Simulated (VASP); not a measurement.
# Co3Ni5BRu15 in VASP: notebook

Co3Ni5BRu15 is run at these levels: PBE; tasks: single point.

All numbers are computed with VASP 6.6.1; they aren't measurements. Logs are shortened: lines on timing, memory, paths and dates and some standing lists are left out, and cuts for length are marked.

## Step 1: The cell of the first run

The cell holds a disordered packing, 24 atoms: a = 6.661 Å, b = 7.116 Å, c = 6.538 Å, α = 90.26°, β = 85.78°, γ = 82.93°.

## Step 2: Single point, PBE

Input file INCAR:

```
SYSTEM = Co3Ni5BRu15
PREC     = Accurate       ! precision mode
ENCUT    = 520            ! plane-wave cutoff, eV
EDIFF    = 1E-6           ! SCF threshold, eV
ISMEAR   = -1             ! smearing method
SIGMA    = 0.2887         ! smearing width, eV
LREAL    = Auto         
LASPH    = .True.         ! aspherical terms in the spheres
NELM     = 80             ! most SCF steps
ALGO     = Normal         ! electronic algorithm
ISIF     = 2              ! what is computed and relaxed
LWAVE    = .False.        ! write WAVECAR
LCHARG   = .False.        ! write CHGCAR
GGA      = PE             ! functional
ISYM     = 0            
NBANDS   = 163            ! bands
```

Input file KPOINTS:

```
Automatic mesh
0
Gamma
  1 1 1
  0.25 0.25 0.25
```

Input file POSCAR:

```
Co3Ni5BRu15
1.0
    6.6433420000      0.4249620000      0.2441070000
    0.4249620000      7.1034400000     -0.0231330000
    0.2441070000     -0.0231330000      6.5337520000
Ru Ni Co B
15 5 3 1
Direct
    0.4071424677      0.3717022042      0.0537060881
    0.6271195588      0.3135475247      0.3518355182
    0.8649305511      0.6520261856      0.2369993106
    0.7140547245      0.2650327630      0.8295272374
    0.6733371624     -0.0194044527      0.1838214554
    0.2557651906      0.1251981019      0.3338819922
    0.8190186843      0.8521639500      0.7602259643
    0.0489363666      0.1795157851      0.8163534565
    0.8900745729      0.0880566199      0.4677640933
    1.0441631538      0.3323961533      0.1032634519
    0.9741857649      0.5274570791      0.8750981213
    0.5796890011      0.6476383971      1.0011798238
    0.6349992478      0.5806687492      0.6384891635
    0.4767481663      0.0248795762      0.5935430323
    0.3068985024      0.3546398096      0.6628111704
    0.2868058698      0.7875887539      0.7605608493
   -0.0307397789      0.3709810332      0.5366909701
    1.0522274318      0.9541094278      0.1331754452
    0.1971520816      0.6814055305      0.0872971228
    0.0929632097      0.8178813726      0.4904287888
    0.3757968175      1.0227583226     -0.0004432622
    0.2837425912      0.4819094588      0.3650518812
    0.4456369539      0.7591341899      0.3694696327
    0.7384045718      0.8165797920      0.4959772295
```

Potentials or basis: VASP PAW PBE potentials, release 64 (Ru_pv, Ni, Co, B).

Command:

```bash
cat potpaw_PBE.64/Ru_pv/POTCAR potpaw_PBE.64/Ni/POTCAR potpaw_PBE.64/Co/POTCAR potpaw_PBE.64/B/POTCAR > POTCAR
mpirun -np 1 vasp_std > vasp.out
```

OUTCAR:

```text
SYSTEM = Co3Ni5BRu15
   PREC = Accurate
   ENCUT = 520
   EDIFF = 1E-6
   ISMEAR = -1
   LREAL = Auto
   LASPH = .True.
   NELM = 80
   ISIF = 2
   GGA = PE
   ISYM = 0

 ion  position               nearest neighbor table
   1  0.407  0.372  0.054-  22 2.24  12 2.41  19 2.46   4 2.46  10 2.47   2 2.53  21 2.54  15 2.69
                             6 2.76  11 3.26   5 3.26   8 3.36
   2  0.627  0.314  0.352-   9 2.39  22 2.44   1 2.53   5 2.58  13 2.67  17 2.73  15 2.82  14 2.83
                             6 2.96   3 3.11  10 3.13   4 3.23  12 3.31
   3  0.865  0.652  0.237-  24 2.12  19 2.39  12 2.54  11 2.55  10 2.55   5 2.56  18 2.68  20 2.69
                            17 2.87  23 2.87  13 3.02  22 3.08   2 3.11
   4  0.714  0.265  0.830-   8 2.23   1 2.46  13 2.59  17 2.64  11 2.73   9 2.79  12 2.95   7 2.96
                            14 2.97  15 2.99  10 3.02   5 3.10  21 3.14   2 3.23
   5  0.673  0.981  0.184-  21 2.38  24 2.40  18 2.50   3 2.56  23 2.57   2 2.58   9 2.60  12 2.81
                            14 2.89   6 2.94   7 2.97   4 3.10   1 3.26
   6  0.256  0.125  0.334-  21 2.35  14 2.38  18 2.39  10 2.50   9 2.57  22 2.58  17 2.69  20 2.73
                            15 2.76   1 2.76  23 2.77   5 2.94   2 2.96   8 3.35
   7  0.819  0.852  0.760-  24 1.87  20 2.43  11 2.55  13 2.57   9 2.61  12 2.71  14 2.75   4 2.96
                             5 2.97   8 2.98  16 3.09  18 3.12
   8  0.049  0.180  0.816-  10 2.16   4 2.23  17 2.34  15 2.41  11 2.49  18 2.63  21 2.69   9 2.69
                             7 2.98  16 3.04  14 3.17   6 3.35   1 3.36
   9  0.890  0.088  0.468-  17 2.20  20 2.22  24 2.29   2 2.39  18 2.50   6 2.57   5 2.60   7 2.61
                             8 2.69   4 2.79  14 2.90  10 3.14
  10  0.044  0.332  0.103-  11 2.08   8 2.16   1 2.47   6 2.50   3 2.55  18 2.69  22 2.72  19 2.80
                            17 2.85  21 2.96   4 3.02   2 3.13   9 3.14  15 3.27
  11  0.974  0.527  0.875-  10 2.08  19 2.45  17 2.48   8 2.49   3 2.55   7 2.55  15 2.69  12 2.73
                             4 2.73  13 2.82  16 3.01   1 3.26
  12  0.580  0.648  0.001-   1 2.41  13 2.41   3 2.54  19 2.55  23 2.59  16 2.69   7 2.71  11 2.73
                             5 2.81  21 2.84   4 2.95   2 3.31
  13  0.635  0.581  0.638-  24 2.09  12 2.41  23 2.50   7 2.57  17 2.57   4 2.59  16 2.66   2 2.67
                            11 2.82  15 2.86   3 3.02  22 3.19  14 3.23
  14  0.477  0.025  0.594-  24 2.20   6 2.38  23 2.43  16 2.45  15 2.50  21 2.69   7 2.75   2 2.83
                             5 2.89   9 2.90   4 2.97   8 3.17  20 3.21  13 3.23
  15  0.307  0.355  0.663-  22 2.16   8 2.41  17 2.44  14 2.50  11 2.69   1 2.69   6 2.76   2 2.82
                            13 2.86   4 2.99  16 3.13  10 3.27
  16  0.287  0.788  0.761-  20 2.26  19 2.33  21 2.44  14 2.45  13 2.66  23 2.69  12 2.69  18 2.96
                            11 3.01   8 3.04   7 3.09  15 3.13
  17  0.969  0.371  0.537-   9 2.20   8 2.34  15 2.44  11 2.48  22 2.52  13 2.57   4 2.64   6 2.69
                             2 2.73  10 2.85   3 2.87
  18  0.052  0.954  0.133-  19 2.07  21 2.37   6 2.39   9 2.50   5 2.50  20 2.55   8 2.63   3 2.68
                            10 2.69  16 2.96   7 3.12
  19  0.197  0.681  0.087-  18 2.07  16 2.33  22 2.37   3 2.39  11 2.45   1 2.46  12 2.55  23 2.67
                            10 2.80  20 2.81  21 2.88
  20  0.093  0.818  0.490-   9 2.22  16 2.26  24 2.36  23 2.41   7 2.43  18 2.55  22 2.66   3 2.69
                             6 2.73  19 2.81  14 3.21
  21  0.376  0.023  1.000-   6 2.35  18 2.37   5 2.38  16 2.44   1 2.54   8 2.69  14 2.69  12 2.84
                            19 2.88  10 2.96  23 3.09   4 3.14
  22  0.284  0.482  0.365-  15 2.16   1 2.24  23 2.36  19 2.37   2 2.44  17 2.52   6 2.58  20 2.66
                            10 2.72   3 3.08  13 3.19
  23  0.446  0.759  0.369-  24 2.26  22 2.36  20 2.41  14 2.43  13 2.50   5 2.57  12 2.59  19 2.67
                            16 2.69   6 2.77   3 2.87  21 3.09
  24  0.738  0.817  0.496-   7 1.87  13 2.09   3 2.12  14 2.20  23 2.26   9 2.29  20 2.36   5 2.40

IMPORTANT INFORMATION: All symmetrisations will be switched off!
NOSYMM: (Re-)initialisation of all symmetry stuff for point group C_1.

----------------------------------------------------------------------------------------

                                     Primitive cell

  volume of cell :     306.7200

  direct lattice vectors                    reciprocal lattice vectors
     6.643342000  0.424962000  0.244107000     0.151315808 -0.009070956 -0.005685414
     0.424962000  7.103440000 -0.023133000    -0.009070956  0.141322264  0.000839256
     0.244107000 -0.023133000  6.533752000    -0.005685414  0.000839256  0.153266800

  length of vectors
     6.661394288  7.116177884  6.538351364     0.151694034  0.141615568  0.153374510

  position of ions in fractional coordinates (direct lattice)
     0.407142468  0.371702204  0.053706088
     0.627119559  0.313547525  0.351835518
     0.864930551  0.652026186  0.236999311
     0.714054725  0.265032763  0.829527237
     0.673337162  0.980595547  0.183821455
     0.255765191  0.125198102  0.333881992
[... 16 lines left out ...]
     0.445636954  0.759134190  0.369469633
     0.738404572  0.816579792  0.495977229

  ion indices of the primitive-cell ions
   primitive index   ion index
                 1           1
                 2           2
                 3           3
                 4           4
                 5           5
                 6           6
[... 16 lines left out ...]
                23          23
                24          24

----------------------------------------------------------------------------------------

 KPOINTS: Automatic mesh

Automatic generation of k-mesh.
 Grid dimensions read from file:
 generate k-points for:    1    1    1

 Generating k-lattice:

  Cartesian coordinates                     Fractional coordinates (reciprocal lattice)
     0.151315808 -0.009070956 -0.005685414     1.000000000 -0.000000000 -0.000000000
    -0.009070956  0.141322264  0.000839256     0.000000000  1.000000000 -0.000000000
    -0.005685414  0.000839256  0.153266800     0.000000000 -0.000000000  1.000000000

  Length of vectors
     0.151694034  0.141615568  0.153374510

  Shift w.r.t. Gamma in fractional coordinates (k-lattice)
     0.250000000  0.250000000  0.250000000

 Subroutine IBZKPT returns following result:
 ===========================================

 Found      1 irreducible k-points:

 Following reciprocal coordinates:
            Coordinates               Weight
  0.250000  0.250000  0.250000      2.000000
   k-points           NKPTS =      1   k-points in BZ     NKDIM =      1   number of bands    NBANDS=    163
   number of dos      NEDOS =    301   number of ions     NIONS =     24
   total plane-waves  NPLWV = 135000
   dimension x,y,z NGX =    50 NGY =   54 NGZ =   50
   dimension x,y,z NGXF=   100 NGYF=  108 NGZF=  100
   ions per type =              15   5   3   1
   NGX,Y,Z   is equivalent  to a cutoff of  12.48, 12.62, 12.71 a.u.
   NGXF,Y,Z  is equivalent  to a cutoff of  24.96, 25.23, 25.43 a.u.
 SYSTEM =  Co3Ni5BRu15
   PREC   = accura    normal or accurate (medium, high low for compatibility)
   ISTART =      0    job   : 0-new  1-cont  2-samecut
   ICHARG =      2    charge: 1-file 2-atom 10-const
   ISPIN  =      1    spin polarized calculation?
   LNONCOLLINEAR =      F non collinear calculations
   LSORBIT =      F    spin-orbit coupling
   LASPH  =      T    aspherical Exc in radial PAW
   ENCUT  =  520.0 eV  38.22 Ry    6.18 a.u.  12.39 13.23 12.16*2*pi/ulx,y,z
   NELM   =     80;   NELMIN=  2; NELMDL= -5     # of ELM steps
   EDIFF  = 0.1E-05   stopping-criterion for ELM
   LREAL  =      T    real-space projection
   EDIFFG = 0.1E-04   stopping-criterion for IOM
   NSW    =      0    number of steps for IOM
   IBRION =     -1    ionic relax: 0-MD 1-quasi-New 2-CG
   NFREE  =      0    steps in history (QN), initial steepest desc. (CG)
   ISIF   =      2    stress and relaxation
   ISYM   =      0    0-nonsym 1-usesym 2-fastsym
   POTIM  = 0.5000    time-step for ionic-motion
   TEBEG  =    0.0;   TEEND  =   0.0 temperature during run
   PSTRESS=    0.0 pullay stress
   NELECT =     290.0000    total number of electrons
   NUPDOWN=      -1.0000    fix difference up-down
   EMIN   =  10.00;   EMAX   =-10.00  energy-range for DOS
   EFERMI =   0.00;   METHOD = LEGACY
   ISMEAR =    -1;   SIGMA  =   0.29  broadening in eV -4-tet -1-fermi 0-gaus
   EFERMI_NEDOS =   21; number of points for ismear=-14 and -15
   IALGO  =     38    algorithm
   IMIX   =      4    mixing-type and parameters
     AMIX     =   0.40;   BMIX     =  1.00
     AMIX_MAG =   1.60;   BMIX_MAG =  1.00
  volume/ion in A,a.u.               =      12.78        86.24
  Fermi-wavevector in a.u.,A,eV,Ry     =   1.606794  3.036400 35.127335  2.581786
  Thomas-Fermi vector in A             =   2.702925
   LORBIT       =      0    0 simple, 1 ext, 2 COOP (PROOUT), +10 PAW based schemes
   GGA     = PE    functional components
   LHFCALC =     F    Hartree Fock is set to
   AEXX    =    0.0000 exact exchange contribution
   IVDW    =     0    specifies the selected vdW correction
   LEPSILON=     F    determine dielectric tensor
   LRPA    =     F    only Hartree local field effects (RPA)
 non-spin polarized calculation
  energy-cutoff  :      520.00
  volume of cell :      306.72
 maximum number of plane-waves:      8262
 NGX is ok and might be reduce to    50
   NGX = 25   NGY = 27   NGZ = 25

 number of electron     290.0000022 magnetization

 Free energy of the ion-electron system (eV)
  ---------------------------------------------------
  ext. energy  EPLUGINS =         0.00000000
  ---------------------------------------------------
  free energy    TOTEN  =      -182.00962599 eV

  energy without entropy =     -173.13080203  energy(sigma->0) =     -177.57021401

 E-fermi :  11.4377     XC(G=0): -13.5474

 val. band max:       11.4042307721   @ k =   0.2500   0.2500   0.2500
 cond. band min:      11.4736167798   @ k =   0.2500   0.2500   0.2500
 fundamental gap:      0.0693860076
 Fermi energy:        11.4377101294

 k-point     1 :       0.2500    0.2500    0.2500
  band No.  band energies     occupation
      1     -33.6650      2.00000
      2     -33.0049      2.00000
      3     -32.7069      2.00000
      4     -32.2863      2.00000
      5     -32.1881      2.00000
      6     -32.1642      2.00000
[... 149 lines left out ...]
    156      12.0111      0.24136
    157      12.1125      0.17617
 [bands above 157 left out]

------------------------ aborting loop because EDIFF is reached ----------------------------------------

  FORCE on cell =-STRESS in cart. coord.  units (eV):
  Direction    XX          YY          ZZ          XY          YZ          ZX
  --------------------------------------------------------------------------------------
  -------------------------------------------------------------------------------------
  Total       34.8792548     46.7141835     56.0836363    -11.3077633     -0.0819435      9.6286300
  in kB      182.1946941    244.0154304    292.9575482    -59.0670441     -0.4280385     50.2959511
  external PRESSURE =     239.7225576 kB  Pullay stress =       0.0000000 kB

 VOLUME and BASIS-vectors are now :
 -----------------------------------------------------------------------------
  energy-cutoff  :      520.00
  volume of cell :      306.72
      direct lattice vectors                 reciprocal lattice vectors
     6.643342000  0.424962000  0.244107000     0.151315808 -0.009070956 -0.005685414
     0.424962000  7.103440000 -0.023133000    -0.009070956  0.141322264  0.000839256
     0.244107000 -0.023133000  6.533752000    -0.005685414  0.000839256  0.153266800

 POSITION                                       TOTAL-FORCE (eV/Angst)
 -----------------------------------------------------------------------------------
      2.87586      2.81214      0.44169         0.535861     -1.411611     -1.415036
      4.38530      2.48563      2.44464        -0.141715      1.682745     -0.112687
      6.08097      4.99371      1.74455        -0.984836     -0.275293      2.046253
      5.05883      2.16690      5.58810        -3.700736     -0.706693     -0.551157
      4.93480      7.24749      1.34273        -0.103328     -0.087640     -0.412121
      1.83384      0.99030      2.24104         0.484383     -0.330673      0.889643
[... 16 lines left out ...]
      3.37331      5.57330      2.50525         0.124443     -0.438580     -0.749152
      5.37356      6.10285      3.40195        -0.991077      0.197025     -3.270667
 -----------------------------------------------------------------------------------
    total drift:                                0.002235      0.000427      0.008973

  FREE ENERGIE OF THE ION-ELECTRON SYSTEM (eV)
  ---------------------------------------------------
  free  energy   TOTEN  =      -182.0096259933 eV

  energy  without entropy=     -173.1308020295  energy(sigma->0) =     -177.57021401
```

It took 3.9 min on 1 thread of Intel Xeon Platinum 8488C (Sapphire Rapids), shared host; peak memory 0.38 GiB.

Results:

```yaml
Free_energy: -182.0096 eV
Pressure: 24.0 GPa
Largest_force: 10.777 eV/Å
```

Forces on the atoms (eV/Å):
```
Ru   0.536 -1.412 -1.415
Ru  -0.142  1.683 -0.113
Ru  -0.985 -0.275  2.046
Ru  -3.701 -0.707 -0.551
Ru  -0.103 -0.088 -0.412
Ru   0.484 -0.331  0.890
Ru   1.287  2.162  4.715
Ru   3.430 -7.206 -2.618
Ru  -1.410 -1.012 -0.423
Ru  -0.342 -2.714 10.424
Ru  -1.478  5.835 -6.097
Ru   0.128  1.315  0.997
Ru  -0.651 -0.721 -1.436
Ru   1.439  0.183  2.173
Ru   2.450  0.392  1.579
Ni  -0.051 -0.549  0.195
Ni  -0.314  3.670 -2.360
Ni  -1.671  1.720 -0.603
Ni   1.951 -1.362  0.013
Ni   1.052 -2.457 -1.458
Co   0.394 -0.804 -1.767
Co  -1.436  2.917  0.240
Co   0.124 -0.439 -0.749
B   -0.991  0.197 -3.271
```

Levels at points of the mesh, in eV from the Fermi level:
```csv
k point,band 142,band 143,band 144,band 145,band 146,band 147,band 148,band 149
"(0.25, 0.25, 0.25)",-0.25,-0.18,-0.11,-0.03,0.04,0.05,0.16,0.22
```

Caveat: the k points lie up to 0.96 Å⁻¹ apart; the atoms stand as in a frame of molecular dynamics.

[end of part 1 of 2]

A second look at the settings:

The output of one of the VASP runs behind these results (Co3Ni5BRu15, PBE, 1×1×1 mesh) holds a warning:

```
Your highest band is occupied at some k-points! Unless you are
performing a calculation for an insulator or semiconductor, without
unoccupied bands, you have included TOO FEW BANDS!! Please increase
the parameter NBANDS in file INCAR to ensure that the highest band
is unoccupied at all k-points. It is always recommended to include
a few unoccupied bands to accelerate the convergence of
molecular-dynamics runs (even for insulators or semiconductors),
since the presence of unoccupied bands improves wavefunction
prediction and helps to suppress 'band-crossings'.
```

With 163 bands the highest one wasn't always empty. A run without an empty band can't tell whether further states should be occupied, and if they should, its results are off.

The run was repeated with this line in the INCAR, all else as before:

```
NBANDS = 229
```

The warning no longer appears.

|  | first run | second run |
| --- | --- | --- |
| energy per atom, σ → 0 (eV) | -7.3988 | -7.3971 |
| pressure (GPa) | 23.97 | 24.04 |
| largest force on an atom (eV/Å) | 10.777 | 10.779 |

Here the values hardly move, which could only be known by checking.

Both runs used VASP 6.6.1, the later one in a build with local bug fixes. The second took 6.2 min on one core of an Intel Xeon Platinum 8259CL, on a shared host.
